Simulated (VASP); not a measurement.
A run of VASP 6.6.1 is set up as follows.

The input INCAR:

```
PREC = Accurate ; ENCUT = 600
EDIFF = 1E-8 ; ISMEAR = -1
SIGMA = 0.05 ; LREAL = F
LASPH = T ; NELM = 60
ALGO = Normal ; ISIF = 3
LWAVE = F ; LCHARG = F
IBRION = 6 ; NFREE = 2
POTIM = 0.015 ; NSW = 1
```

Contents of KPOINTS:

```
Automatic mesh
0
Gamma
  7 7 7
```

File POSCAR:

```
TaN
1.0
    0.0000000000      2.2113230000      2.2113230000
    2.2113230000      0.0000000000      2.2113230000
    2.2113230000      2.2113230000      0.0000000000
Ta N
1 1
Direct
    0.5000000000      0.5000000000      0.5000000000
    0.0000000000      0.0000000000      0.0000000000
```

Potentials or basis: VASP PAW LDA potentials, release 64 (Ta_pv, N).

Launch:

```console
$ cat potpaw_LDA.64/Ta_pv/POTCAR potpaw_LDA.64/N/POTCAR > POTCAR
$ mpirun -np 1 vasp_std > vasp.out
```

Problem. Estimate the elastic constants C11, C12, C44.

Solution. 653, 131, -7 GPa.

Problem. Predict the Voigt bulk modulus.

Solution. 305 GPa.

Problem. What does it give for the highest phonon frequency at Γ?

Solution. 232 cm⁻¹.

Elastic tensor in Voigt notation (GPa, in the Cartesian axes of the cell as first typed):
```
653 131 131   0   0   0
131 653 131   0   0   0
131 131 653   0   0   0
  0   0   0  -7   0   0
  0   0   0   0  -7   0
  0   0   0   0   0  -7
```

Pressure term: the cell is under a tension of 15.6 GPa (a pressure of −15.6 GPa), the mean of the first three numbers on OUTCAR's first "in kB" line. With IBRION = 6, VASP's tables follow a convention in which the nine constants of the upper-left block (C11, C12, …, C33) lack the cell's pressure, while stability, moduli and sound speeds follow from the slopes of stress against strain, which include it. So 15.6 GPa was taken from those nine, and the others, such as C44, are unchanged. That makes C11 653 GPa in place of 669, and the Voigt bulk modulus 305 GPa in place of 321.

Caveat: the cell is under stress, which shifts elastic constants; the elastic tensor has a negative eigenvalue, so either the cell is unstable as it stands or the mesh is too thin.

Cost: the LDA elastic-constant run behind this (2 atoms in its input) needed 7.5 min of wall time on one MPI rank of Intel Xeon 8259CL. The host was shared, so the time is rough.

Refining the calculation:

There is a warning in the output of the VASP run above:

```
Your highest band is occupied at some k-points! Unless you are
performing a calculation for an insulator or semiconductor, without
unoccupied bands, you have included TOO FEW BANDS!! Please increase
the parameter NBANDS in file INCAR to ensure that the highest band
is unoccupied at all k-points. It is always recommended to include
a few unoccupied bands to accelerate the convergence of
molecular-dynamics runs (even for insulators or semiconductors),
since the presence of unoccupied bands improves wavefunction
prediction and helps to suppress 'band-crossings'.
```

With 12 bands the highest one wasn't always empty. A run without an empty band can't tell whether further states should be occupied, and if they should, its results are off.

The run was repeated with this line in the INCAR, all else as before:

```
NBANDS = 18
```

The warning no longer appears.

|  | first run | second run |
| --- | --- | --- |
| highest mode of the calculated cell (cm⁻¹) | 232 | 232 |

Here the values hardly move, which could only be known by checking.

Both runs used VASP 6.6.1, the later one in a build with local bug fixes. The second took 130 s on one core of an Intel Xeon 6975P-C, on a shared host.
